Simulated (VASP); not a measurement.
The system is Ge3B2C3.

```
CELL_PARAMETERS angstrom
3.07267 1.82890 2.61316
-3.13035 1.74821 2.73549
-0.09872 -3.65153 2.72474
ATOMIC_POSITIONS crystal
Ge 0.00745 0.48016 0.49280
Ge 0.51732 0.98875 0.49329
Ge 0.48182 0.48591 0.03422
B 0.01194 0.96646 0.95180
B 0.83423 0.75951 0.77016
C 0.22909 0.21007 0.78242
C 0.23050 0.75872 0.19213
C 0.76097 0.21304 0.24912
```

The cell was built by a generator and needn't be a form met in nature.

```yaml
Program: VASP 6.6.1
Task: relaxation of cell and atoms
Functional: PBE
Potentials_or_basis: VASP PAW PBE potentials, release 64 (Ge_d, B, C)
Cutoff: 520 eV
k_mesh: 5 × 5 × 5
Occupations: gaussian, width 0.15 eV
Spin: no spin polarisation
```

At the start: pressure 5.4 GPa; volume 11.34 Å³/atom.

Problem. How do energy, volume and symmetry change on relaxing?

Solution. Over 14 steps the energy falls by 239.9 meV/atom and the volume is 11.17 Å³/atom (-1.5 %); space group R3m (No. 160, to 0.05 Å).

Step by step:
```csv
step,energy change (eV),largest force (eV/Å),pressure (GPa),volume (Å³)
1,0.0000,5.2812,5.44,90.75
2,-1.2175,1.6976,-8.42,95.87
3,-1.3741,1.3464,-5.89,94.20
4,-1.7683,1.1904,0.80,89.39
5,-1.7724,1.1874,1.60,88.90
6,-1.8815,0.4594,1.52,88.54
7,-1.8892,0.3898,1.46,88.61
8,-1.9103,0.1378,-0.88,89.78
9,-1.9106,0.1369,-0.52,89.65
10,-1.9156,0.0641,-0.31,89.35
11,-1.9165,0.0945,0.28,89.10
12,-1.9184,0.0782,0.23,89.16
13,-1.9184,0.0786,0.21,89.17
14,-1.9192,0.0290,-0.07,89.38
```

Final structure:
```
Ge B C
1.0
     3.14353    1.81350    2.66006
    -3.11914    1.78312    2.64657
    -0.01612   -3.58627    2.64494
Ge B C
3 2 3
Direct
  0.00484 0.47303 0.48666
  0.49669 0.97912 0.48672
  0.49659 0.47361 0.99172
  0.01755 0.99024 0.00348
  0.79713 0.76772 0.78003
  0.23635 0.20953 0.77240
  0.23641 0.75961 0.22294
  0.78775 0.20975 0.22200
```

Time and hardware: the PBE cell relaxation behind this (8 atoms in its input) took 12 min of wall time on 2 MPI ranks of Intel Xeon Platinum 8259CL (Skylake/Cascade Lake). The command was `mpirun -np 2 vasp_std > vasp.out`. The host was shared with other jobs.

A second look at the settings:

There is a warning in the output of the VASP run above:

```
You have a (more or less) 'small supercell' and for smaller cells
it is recommended to use the reciprocal-space projection scheme!
The real-space optimization is not efficient for small cells and it
is also less accurate ...
Therefore, set LREAL=.FALSE. in the INCAR file.
```

LREAL = Auto evaluates the projectors on a real-space grid. That approximation is meant to save time in large cells, and LREAL = .FALSE. avoids its error.

So the calculation was run again with this line in the INCAR, and nothing else changed:

```
LREAL = .FALSE.
```

The warning no longer appears.

|  | first run | second run |
| --- | --- | --- |
| relaxed volume per atom (Å³) | 11.17 | 11.16 |

Here the values hardly move, which could only be known by checking.

Both runs used VASP 6.6.1, the later one in a build with local bug fixes. The second took 11 min on one core of an Intel Xeon 6975P-C, on a shared host.
